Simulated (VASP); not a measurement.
# MgCdO (P4/mmm) in VASP: further runs, part 2 of 3

VASP 6.6.1. The steps go on from the part before.

## (3) Single point, PBE

This run uses another cell than the first one, of 17.63 Å³/atom, 1.186 times its volume.

INCAR

```
ALGO     = Normal         # electronic algorithm
EDIFF    = 1E-6           # SCF threshold, eV
ENCUT    = 520            # plane-wave cutoff, eV
GGA      = PE             # functional
ISIF     = 2              # what is computed and relaxed
ISMEAR   = 0              # smearing method
LASPH    = T              # aspherical terms in the spheres
LCHARG   = F              # write CHGCAR
LREAL    = F              # projectors in reciprocal space
LWAVE    = F              # write WAVECAR
NBANDS   = 17             # bands
NELM     = 80             # most SCF steps
PREC     = Accurate       # precision mode
SIGMA    = 0.1            # smearing width, eV
```

KPOINTS

```
k-points
0
Gamma
  6 6 4
```

POSCAR

```
MgCdO
1.0
    3.7416451219      0.0000000000      0.0000000000
    0.0000000000      3.7416451219      0.0000000000
    0.0000000000      0.0000000000      3.7788669472
Mg Cd O
1 1 1
Direct
    0.5000000000      0.5000000000      0.5000000000
    0.0000000000      0.0000000000      0.0000000000
    0.5000000000      0.5000000000      0.0000000000
```

Potentials or basis: VASP PAW PBE potentials, release 64 (Mg, Cd, O).

The run is started by

```sh
$ cat potpaw_PBE.64/Mg/POTCAR potpaw_PBE.64/Cd/POTCAR potpaw_PBE.64/O/POTCAR > POTCAR
$ mpirun -np 1 vasp_std > vasp.out
```

OUTCAR:

```text
EDIFF = 1E-6
   ENCUT = 520
   GGA = PE
   ISIF = 2
   ISMEAR = 0
   LASPH = T
   LREAL = F
   NELM = 80
   PREC = Accurate

 ion  position               nearest neighbor table
   1  0.500  0.500  0.500-   3 1.89   3 1.89   2 3.25   2 3.25   2 3.25   2 3.25   2 3.25   2 3.25
                             2 3.25   2 3.25
   2  0.000  0.000  0.000-   3 2.65   3 2.65   3 2.65   3 2.65   1 3.25   1 3.25   1 3.25   1 3.25
                             1 3.25   1 3.25   1 3.25   1 3.25
   3  0.500  0.500  0.000-   1 1.89   1 1.89   2 2.65   2 2.65   2 2.65   2 2.65

  LATTYP: Found a simple tetragonal cell.
 ALAT       =     3.7416451219
 C/A-ratio  =     1.0099479839

  Lattice vectors:

 A1 = (   3.7416451219,   0.0000000000,   0.0000000000)
 A2 = (   0.0000000000,   3.7416451219,   0.0000000000)
 A3 = (   0.0000000000,   0.0000000000,   3.7788669472)

Analysis of symmetry for initial positions (statically):
=====================================================================
 Subroutine PRICEL returns:
 Original cell was already a primitive cell.

 Routine SETGRP: Setting up the symmetry group for a
 simple tetragonal supercell.

 Subroutine GETGRP returns: Found 16 space group operations
 (whereof 16 operations were pure point group operations)
 out of a pool of 16 trial point group operations.

The static configuration has the point symmetry D_4h.

Analysis of symmetry for dynamics (positions and initial velocities):
=====================================================================
 Subroutine PRICEL returns:
 Original cell was already a primitive cell.

 Routine SETGRP: Setting up the symmetry group for a
 simple tetragonal supercell.

 Subroutine GETGRP returns: Found 16 space group operations
 (whereof 16 operations were pure point group operations)
 out of a pool of 16 trial point group operations.

The dynamic configuration has the point symmetry D_4h.

 Subroutine INISYM returns: Found 16 space group operations
 (whereof 16 operations are pure point group operations),
 and found     1 'primitive' translations

----------------------------------------------------------------------------------------

                                     Primitive cell

  volume of cell :      52.9038

  direct lattice vectors                    reciprocal lattice vectors
     3.741645122  0.000000000  0.000000000     0.267262118  0.000000000  0.000000000
     0.000000000  3.741645122  0.000000000     0.000000000  0.267262118  0.000000000
     0.000000000  0.000000000  3.778866947     0.000000000  0.000000000  0.264629587

  length of vectors
     3.741645122  3.741645122  3.778866947     0.267262118  0.267262118  0.264629587

  position of ions in fractional coordinates (direct lattice)
     0.500000000  0.500000000  0.500000000
     0.000000000  0.000000000  0.000000000
     0.500000000  0.500000000  0.000000000

  ion indices of the primitive-cell ions
   primitive index   ion index
                 1           1
                 2           2
                 3           3

----------------------------------------------------------------------------------------

 KPOINTS: k-points

Automatic generation of k-mesh.
 Grid dimensions read from file:
 generate k-points for:    6    6    4

 Generating k-lattice:

  Cartesian coordinates                     Fractional coordinates (reciprocal lattice)
     0.044543686  0.000000000  0.000000000     0.166666667  0.000000000  0.000000000
     0.000000000  0.044543686  0.000000000     0.000000000  0.166666667  0.000000000
     0.000000000  0.000000000  0.066157397     0.000000000  0.000000000  0.250000000

  Length of vectors
     0.044543686  0.044543686  0.066157397

  Shift w.r.t. Gamma in fractional coordinates (k-lattice)
     0.000000000  0.000000000  0.000000000

 Subroutine IBZKPT returns following result:
 ===========================================

 Found     30 irreducible k-points:

 Following reciprocal coordinates:
            Coordinates               Weight
  0.000000  0.000000  0.000000      1.000000
  0.166667  0.000000  0.000000      4.000000
  0.333333  0.000000  0.000000      4.000000
  0.500000  0.000000  0.000000      2.000000
  0.166667  0.166667  0.000000      4.000000
  0.333333  0.166667  0.000000      8.000000
[... 16 lines left out ...]
  0.333333  0.000000  0.500000      4.000000
  0.500000  0.000000  0.500000      2.000000
 [... further k-points ...]
   k-points           NKPTS =     30   k-points in BZ     NKDIM =     30   number of bands    NBANDS=     17
   number of dos      NEDOS =    301   number of ions     NIONS =      3
   total plane-waves  NPLWV =  21952
   dimension x,y,z NGX =    28 NGY =   28 NGZ =   28
   dimension x,y,z NGXF=    56 NGYF=   56 NGZF=   56
   ions per type =               1   1   1
   NGX,Y,Z   is equivalent  to a cutoff of  12.44, 12.44, 12.32 a.u.
   NGXF,Y,Z  is equivalent  to a cutoff of  24.88, 24.88, 24.64 a.u.
 SYSTEM =  unknown system
   PREC   = accura    normal or accurate (medium, high low for compatibility)
   ISTART =      0    job   : 0-new  1-cont  2-samecut
   ICHARG =      2    charge: 1-file 2-atom 10-const
   ISPIN  =      1    spin polarized calculation?
   LNONCOLLINEAR =      F non collinear calculations
   LSORBIT =      F    spin-orbit coupling
   LASPH  =      T    aspherical Exc in radial PAW
   ENCUT  =  520.0 eV  38.22 Ry    6.18 a.u.   6.96  6.96  7.03*2*pi/ulx,y,z
   NELM   =     80;   NELMIN=  2; NELMDL= -5     # of ELM steps
   EDIFF  = 0.1E-05   stopping-criterion for ELM
   LREAL  =      F    real-space projection
   EDIFFG = 0.1E-04   stopping-criterion for IOM
   NSW    =      0    number of steps for IOM
   IBRION =     -1    ionic relax: 0-MD 1-quasi-New 2-CG
   NFREE  =      0    steps in history (QN), initial steepest desc. (CG)
   ISIF   =      2    stress and relaxation
   ISYM   =      2    0-nonsym 1-usesym 2-fastsym
   POTIM  = 0.5000    time-step for ionic-motion
   TEBEG  =    0.0;   TEEND  =   0.0 temperature during run
   PSTRESS=    0.0 pullay stress
   NELECT =      20.0000    total number of electrons
   NUPDOWN=      -1.0000    fix difference up-down
   EMIN   =  10.00;   EMAX   =-10.00  energy-range for DOS
   EFERMI =   0.00;   METHOD = LEGACY
   ISMEAR =     0;   SIGMA  =   0.10  broadening in eV -4-tet -1-fermi 0-gaus
   EFERMI_NEDOS =   21; number of points for ismear=-14 and -15
   IALGO  =     38    algorithm
   IMIX   =      4    mixing-type and parameters
     AMIX     =   0.40;   BMIX     =  1.00
     AMIX_MAG =   1.60;   BMIX_MAG =  1.00
  volume/ion in A,a.u.               =      17.63       119.00
  Fermi-wavevector in a.u.,A,eV,Ry     =   1.183739  2.236942 19.064996  1.401238
  Thomas-Fermi vector in A             =   2.319967
   LORBIT       =      0    0 simple, 1 ext, 2 COOP (PROOUT), +10 PAW based schemes
   GGA     = PE    functional components
   LHFCALC =     F    Hartree Fock is set to
   AEXX    =    0.0000 exact exchange contribution
   IVDW    =     0    specifies the selected vdW correction
   LEPSILON=     F    determine dielectric tensor
   LRPA    =     F    only Hartree local field effects (RPA)
 non-spin polarized calculation
 Gauss-broadening in eV      SIGMA  =   0.10
  energy-cutoff  :      520.00
  volume of cell :       52.90
 maximum number of plane-waves:      1440
 NGX is ok and might be reduce to    28
   NGX = 13   NGY = 13   NGZ = 15

 number of electron      19.9999988 magnetization

 Free energy of the ion-electron system (eV)
  ---------------------------------------------------
  ext. energy  EPLUGINS =         0.00000000
  ---------------------------------------------------
  free energy    TOTEN  =       -10.17926991 eV

  energy without entropy =      -10.17630832  energy(sigma->0) =      -10.17778911

 E-fermi :   2.3730     XC(G=0):  -9.7522

 val. band max:        2.3409298135   @ k =   0.5000   0.1667   0.0000
 cond. band min:       2.4037894710   @ k =   0.1667   0.1667   0.5000
 fundamental gap:      0.0628596575
 Fermi energy:         2.3730142295

 k-point     1 :       0.0000    0.0000    0.0000
  band No.  band energies     occupation
      1     -15.8108      2.00000
      2      -6.0511      2.00000
      3      -5.9943      2.00000
      4      -5.7953      2.00000
      5      -5.7953      2.00000
      6      -5.7570      2.00000
[... 9 lines left out ...]
     16      14.0874      0.00000
     17      16.0455      0.00000
[... 441 lines left out ...]
 k-point    24 :       0.5000    0.0000    0.5000
  band No.  band energies     occupation
      1     -15.5080      2.00000
      2      -6.1851      2.00000
      3      -6.0635      2.00000
      4      -6.0525      2.00000
      5      -5.8741      2.00000
      6      -5.6578      2.00000
[... 9 lines left out ...]
     16      11.9318      0.00000
     17      12.6735      0.00000

 [... further k-points ...]
[... 5 lines left out ...]
  --------------------------------------------------------------------------------------
  -------------------------------------------------------------------------------------
  Total        0.0896128      0.0896128     -0.1174216      0.0000000      0.0000000      0.0000000
  in kB        2.7138992      2.7138992     -3.5560834      0.0000000      0.0000000      0.0000000
  external PRESSURE =       0.6239050 kB  Pullay stress =       0.0000000 kB

 VOLUME and BASIS-vectors are now :
 -----------------------------------------------------------------------------
  energy-cutoff  :      520.00
  volume of cell :       52.90
      direct lattice vectors                 reciprocal lattice vectors
     3.741645122  0.000000000  0.000000000     0.267262118  0.000000000  0.000000000
     0.000000000  3.741645122  0.000000000     0.000000000  0.267262118  0.000000000
     0.000000000  0.000000000  3.778866947     0.000000000  0.000000000  0.264629587

 POSITION                                       TOTAL-FORCE (eV/Angst)
 -----------------------------------------------------------------------------------
      1.87082      1.87082      1.88943         0.000000      0.000000      0.000000
      0.00000      0.00000      0.00000         0.000000      0.000000      0.000000
      1.87082      1.87082      0.00000         0.000000      0.000000      0.000000
 -----------------------------------------------------------------------------------
    total drift:                               -0.000000      0.000000     -0.000000

  FREE ENERGIE OF THE ION-ELECTRON SYSTEM (eV)
  ---------------------------------------------------
  free  energy   TOTEN  =       -10.1792699097 eV

  energy  without entropy=      -10.1763083181  energy(sigma->0) =      -10.17778911
```

It took 18 s on 1 thread of Intel Xeon Platinum 8259CL at 2.50GHz (Skylake/Cascade Lake), shared host; peak memory 0.17 GiB.

What came out:

| Property | Result |
| --- | --- |
| Free energy | -10.1793 eV |
| Pressure | 0.1 GPa |
| Band gap on the k mesh | zero (band 10 reaches 3.06 eV, above the bottom of band 11 at 1.63 eV) |

Stress tensor (GPa, compression positive):
```
 0.27  0.00  0.00
 0.00  0.27  0.00
 0.00  0.00 -0.36
```

Caveat: the k points lie up to 0.42 Å⁻¹ apart.

## (4) Relaxation of cell and atoms, PBE

INCAR

```
PREC = Accurate
ENCUT = 600
EDIFF = 1E-7
ISMEAR = 0
SIGMA = 0.1
LREAL = F
LASPH = T
NELM = 60
ALGO = Normal
ISIF = 3
LWAVE = F
LCHARG = F
GGA = PE
IBRION = 2
NSW = 90
EDIFFG = -0.04
```

KPOINTS

```
Automatic mesh
0
Gamma
  6 6 4
```

POSCAR

```
MgCdO
1.0
    3.1668507700      0.0000000000      0.0000000000
    0.0000000000      3.1668507700      0.0000000000
    0.0000000000      0.0000000000      4.4484737900
Mg Cd O
1 1 1
Direct
    0.5000000000      0.5000000000      0.5000000000
    0.0000000000      0.0000000000      0.0000000000
    0.5000000000      0.5000000000      0.0000000000
```

The run is started by

```sh
$ cat potpaw_PBE.64/Mg/POTCAR potpaw_PBE.64/Cd/POTCAR potpaw_PBE.64/O/POTCAR > POTCAR
$ mpirun -np 1 vasp_std > vasp.out
```

Wall time 2.6 min (1 thread of Intel Xeon Platinum 8259CL at 2.50GHz (Skylake/Cascade Lake), shared host); peak memory 0.19 GiB.

The run converged. Its results:

```yaml
Free_energy: -10.1679 eV
Relaxed_volume: 17.55 Å³/atom
Relaxed_cell: a = 3.734 Å, b = 3.734 Å, c = 3.775 Å, α = 90.00°, β = 90.00°, γ = 90.00°
Space_group_after_relaxing_to_0.05_Å: P4/mmm (No. 123)
Energy_gained_by_relaxing: 335.1 meV/atom
Ionic_steps: 10
Pressure_after_relaxing: 0.0 GPa
Band_gap_on_the_k_mesh: zero (band 10 reaches 3.11 eV, above the bottom of band 11 at 1.65 eV)
```

The path:
```tsv
step	energy change (eV)	largest force (eV/Å)	pressure (GPa)	volume (Å³)
1	0.0000	0.0000	12.60	44.61
2	-0.5525	0.0000	-4.36	52.38
3	-0.5655	0.0000	-5.45	53.42
4	-0.9311	0.0000	-1.34	51.13
5	-0.9838	0.0000	1.86	50.14
6	-0.9839	0.0000	2.33	50.02
7	-1.0015	0.0000	1.32	51.58
8	-1.0026	0.0000	0.99	52.16
9	-1.0033	0.0000	-0.86	53.06
10	-1.0052	0.0000	-0.03	52.64
```

Final structure:
```cif
data_structure
_symmetry_space_group_name_H-M 'P 1'
_symmetry_Int_Tables_number 1
_cell_length_a 3.7343
_cell_length_b 3.7343
_cell_length_c 3.7747
_cell_angle_alpha 90.000
_cell_angle_beta 90.000
_cell_angle_gamma 90.000
_cell_volume 52.64
loop_
_atom_site_label
_atom_site_type_symbol
_atom_site_fract_x
_atom_site_fract_y
_atom_site_fract_z
_atom_site_occupancy
Mg1 Mg 0.50000 0.50000 0.50000 1
Cd1 Cd 0.00000 0.00000 0.00000 1
O1 O 0.50000 0.50000 0.00000 1
```

Levels at points of the mesh, in eV from the Fermi level:
| k point | band 8 | band 9 | band 10 | band 11 | band 12 | band 13 |
| --- | --- | --- | --- | --- | --- | --- |
| (0.00, 0.00, 0.00) | -4.19 | -3.39 | -3.39 | 5.42 | 5.78 | 6.11 |
| (0.50, 0.00, 0.00) | -3.88 | -2.53 | -0.56 | 0.29 | 5.80 | 6.00 |
| (0.50, 0.50, 0.00) | -4.70 | -3.91 | -1.72 | 2.66 | 2.66 | 4.89 |
| (0.00, 0.00, 0.50) | -3.28 | -3.28 | -1.58 | -0.76 | 6.98 | 7.23 |
| (0.50, 0.00, 0.50) | -4.74 | -2.49 | -1.15 | 2.32 | 2.90 | 3.19 |
| (0.50, 0.50, 0.50) | -4.27 | -4.27 | 0.69 | 1.27 | 2.59 | 2.59 |

Caveat: the volume moved by over 15 % at a fixed basis, so the end points are rough.

## (5) Single point, PBE

INCAR

```
  PREC = Accurate
  ENCUT = 520
  EDIFF = 1E-6
  ISMEAR = 0
  SIGMA = 0.2
  LREAL = F
  LASPH = T
  NELM = 80
  ALGO = Normal
  ISIF = 2
  LWAVE = F
  LCHARG = F
  GGA = PE
  NBANDS = 29
```

KPOINTS is that of step 4.

POSCAR

```
MgCdO
1.0
    3.7597061639      0.0000000000      0.0000000000
    0.0000000000      3.7597061639      0.0000000000
    0.0000000000      0.0000000000      7.5307365378
Mg Cd O
2 2 2
Direct
    0.5000000000      0.5000000000      0.2500000000
    0.5000000000      0.5000000000      0.7500000000
    0.0000000000      0.0000000000      0.0000000000
    0.0000000000      0.0000000000      0.5000000000
    0.5000000000      0.5000000000      0.0000000000
    0.5000000000      0.5000000000      0.5000000000
```

The run is started by

```sh
$ cat potpaw_PBE.64/Mg/POTCAR potpaw_PBE.64/Cd/POTCAR potpaw_PBE.64/O/POTCAR > POTCAR
$ mpirun -np 1 vasp_std > vasp.out
```

It took 76 s on 1 thread of Intel Xeon Platinum 8259CL at 2.50GHz (Skylake/Cascade Lake), shared host; peak memory 0.25 GiB.

Results (log left out):

```
Free energy            : -20.3542 eV
Pressure               : 0.1 GPa
Band gap on the k mesh : zero (band 20 reaches 3.00 eV, above the bottom of band 21 at 1.59 eV)
```

Stress tensor (GPa, compression positive):
```
 0.23  0.00  0.00
 0.00  0.23  0.00
 0.00  0.00 -0.20
```

Levels at points of the mesh, in eV from the Fermi level:
| k point | band 18 | band 19 | band 20 | band 21 | band 22 | band 23 |
| --- | --- | --- | --- | --- | --- | --- |
| (0.00, 0.00, 0.00) | -3.28 | -3.28 | -1.60 | -0.77 | 5.42 | 5.71 |
| (0.50, 0.00, 0.00) | -2.53 | -1.13 | -0.58 | 0.22 | 2.22 | 2.88 |
| (0.50, 0.50, 0.00) | -3.92 | -1.78 | 0.64 | 1.24 | 2.58 | 2.58 |
| (0.00, 0.00, 0.50) | -3.34 | -3.25 | -3.25 | 2.02 | 2.02 | 6.15 |
| (0.50, 0.00, 0.50) | -2.55 | -0.22 | -0.22 | 0.54 | 0.54 | 3.22 |
| (0.50, 0.50, 0.50) | -4.40 | -1.16 | -1.16 | 2.60 | 2.60 | 2.60 |

[end of part 2 of 3]

The «fundamental gap» in VASP's log is the distance between the sampled levels on either side of the Fermi energy, which even a metal has on a finite mesh.
